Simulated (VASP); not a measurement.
Runs of VASP 6.6.1 on GaP. The cell holds a slab with vacuum, 16 atoms: a = 5.450 Å, b = 3.854 Å, c = 23.489 Å, α = 90.00°, β = 90.00°, γ = 90.00°. 

```tsv
cell	vacuum (Å)	gap on the mesh (eV)	largest force (eV/Å)
Pmn2_1, 30.84 Å³/atom	10	0.66	1.98
Pmn2_1, 46.59 Å³/atom	22	0.66	1.98
Pmn2_1, 38.72 Å³/atom	-	0.66	1.98
Pmn2_1, 24.27 Å³/atom	5	0.63	(a)
```

Alike in all rows: task work function; level PBEsol; potentials or basis VASP PAW PBE potentials, release 64 (Ga_d, P); no spin polarisation; k mesh 4 × 6 × 1; cutoff (eV) 520; smearing gaussian 0.05 eV.

Task: Fill in the values left out.

Result: (a) 1.94.

Caveats: the PAW data sets were made with another functional, which shifts forces and pressure a little.

A k mesh can miss the band edges, and the runs leave out spin-orbit coupling on Ga.

Time and hardware: 4 timed runs behind this needed 3 to 8.1 min of wall time each, on 8 MPI ranks of Intel Xeon Platinum 8488C (Sapphire Rapids). Launch command: `mpirun -np 8 vasp_std > vasp.out`. The hosts were shared with other jobs.

Refining the calculation:

There is a warning in the output of one of the VASP runs behind these results (GaP, PBEsol, 4×6×1 mesh):

```
The minimum charge density times volume of the cell along the axis
of the dipole correction is larger 1E-1, which could mean that your
workfunction is not accurate as there is no field free region in
your cell. Please consider either increasing the size of your cell
along the dipole correction (vacuum dimension) or perhaps
increasing the precision of your calculation.
```

The vacuum is too thin. The density hasn't died away where the dipole correction puts its step in the potential, so the correction isn't reliable.

The run was repeated with 8 Å more vacuum around the slab, and nothing else changed.

The warning no longer appears.

|  | first run | second run |
| --- | --- | --- |
| gap on the k mesh (eV) | 0.63 | 0.66 |
| energy per atom, σ → 0 (eV) | -4.7289 | -4.7266 |
| largest force on an atom (eV/Å) | 1.937 | 1.980 |

With the change the largest force rises by 0.043 eV/Å and the energy per atom rises by 0.0023 eV. As far as this setting goes, the second run's values are the better ones. The other settings are as before, and weren't tested. A separate warning, that VASP found no points to average the vacuum level over, does appear in the second run's output, so the level should be checked against the potential. The second run is a new one, and none of those above.

Both runs used VASP 6.6.1, the later one in a build with local bug fixes that don't change this comparison. The second took 25 min on one core of an Intel Xeon Platinum 8375C, on a shared host.
